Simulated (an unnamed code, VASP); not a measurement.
Given: the input of a run of VASP 6.6.1 on SbW2.

File INCAR:

```
SYSTEM = SbW2
  PREC = Accurate
  ENCUT = 600
  EDIFF = 1E-6
  ISMEAR = -1
  SIGMA = 0.05
  LREAL = .False.
  LASPH = .True.
  NELM = 100
  ALGO = Fast
  ISIF = 3
  LWAVE = .False.
  LCHARG = .False.
  GGA = PS
  IBRION = 2
  NSW = 60
  EDIFFG = -0.02
```

Contents of KPOINTS:

```
regular mesh
0
Gamma
  7 7 7
  0 0 0
```

The input POSCAR:

```
SbW2
1.0
    0.0000000000      3.1330100000      3.1330100000
    3.1330100000      0.0000000000      3.1330100000
    3.1330100000      3.1330100000      0.0000000000
Sb W
1 2
Direct
    0.5000000000      0.5000000000      0.5000000000
    0.2500000000      0.2500000000      0.2500000000
    0.7500000000      0.7500000000      0.7500000000
```

Potentials or basis: VASP PAW PBE potentials, release 64 (Sb, W_sv).

Launch:

```console
$ cat potpaw_PBE.64/Sb/POTCAR potpaw_PBE.64/W_sv/POTCAR > POTCAR
$ mpirun -np 1 vasp_std > vasp.out
```

**Question.** Set up the same calculation for the unnamed code. Potentials there: unnamed-code PAW.

**Answer.** As run (the cutoff follows the program's own potentials):

The input input.yaml:

```yaml
crystal:
  lattice:
    - [0.0, 3.13301, 3.13301]
    - [3.13301, 0.0, 3.13301]
    - [3.13301, 3.13301, 0.0]
  atoms:
    - { symbol: Sb, position: [0.5, 0.5, 0.5] }
    - { symbol: W, position: [0.25, 0.25, 0.25] }
    - { symbol: W, position: [0.75, 0.75, 0.75] }
hamiltonian:
  xc: pbesol
  pseudopotentials: { kind: paw }
kpoints:
  mp_grid: { grid: [7, 7, 7] }
scf:
  occupations: { method: fermi_dirac, width: 0.05 }
output:
  forces: true
  stress: true
  eigenvalues: true
relax:
  f_tol: 0.01
  max_steps: 40
  cell: { stress_tol: 0.05 }
```

Potentials or basis: unnamed-code PAW.

The run is started by

```sh
$ dft run input.yaml --threads 2 --pin off --max-ram 5632MiB --backend cpu --events-out ev --progress --plain --runs-dir out
```

Both were run:

|  | VASP | unnamed code | unnamed code less VASP |
| --- | --- | --- | --- |
| gap on the k mesh at the Fermi level, each at its own relaxed structure (eV) | none | none | - |
| relaxed volume (Å³/atom) | 19.92 | 19.85 | -0.069 |
| relaxed cell length with the largest relative difference (Å) | 4.389 | 4.384 | -0.0051 |
| energy change over the relaxation (meV/atom) | -10 | -12 | -1.8 |

A gap of «none» marks a metal or a gap that the smearing closes. The two sets of potentials don't hold the same shells in valence.

Caveats: the bands computed are all filled at some k points, so no gap is given (VASP); the PAW data sets were made with another functional, which shifts forces and pressure a little (VASP); the plane-wave basis is chosen anew once the cell has moved, so the energies of steps on either side of that aren't comparable (unnamed code); the PAW data sets come from PBE, with cores solved anew for the run's functional, which leaves a small shift of forces and pressure (unnamed code). Spin-orbit coupling is left out, which matters for the levels of Sb, W.

Cost of the runs:

- unnamed code: 4.8 s of wall time on 2 threads of an Intel Xeon Platinum 8488C (Sapphire Rapids), started by `dft run input.yaml --threads 2 --pin off --max-ram 5632MiB --backend cpu --events-out ev --progress --plain --runs-dir out`.

Each time is that of a single run on a shared host, so it is rough. The unnamed code's time covers its whole relaxation, of 5 steps. The unnamed code was a development build.

Follow-up:

The output of the VASP run above holds a warning:

```
Your highest band is occupied at some k-points! Unless you are
performing a calculation for an insulator or semiconductor, without
unoccupied bands, you have included TOO FEW BANDS!! Please increase
the parameter NBANDS in file INCAR to ensure that the highest band
is unoccupied at all k-points. It is always recommended to include
a few unoccupied bands to accelerate the convergence of
molecular-dynamics runs (even for insulators or semiconductors),
since the presence of unoccupied bands improves wavefunction
prediction and helps to suppress 'band-crossings'.
```

With 20 bands the highest one wasn't always empty. A run without an empty band can't tell whether further states should be occupied, and if they should, its results are off.

The run was repeated with this line in the INCAR, and nothing else changed:

```
NBANDS = 28
```

The warning no longer appears.

|  | first run | second run |
| --- | --- | --- |
| relaxed volume per atom (Å³) | 19.92 | 19.92 |
| relaxed length of the first cell vector (Å) | 4.389 | 4.388 |

Here the values hardly move, which could only be known by checking.

Both runs used VASP 6.6.1, the later one in a build with local bug fixes.
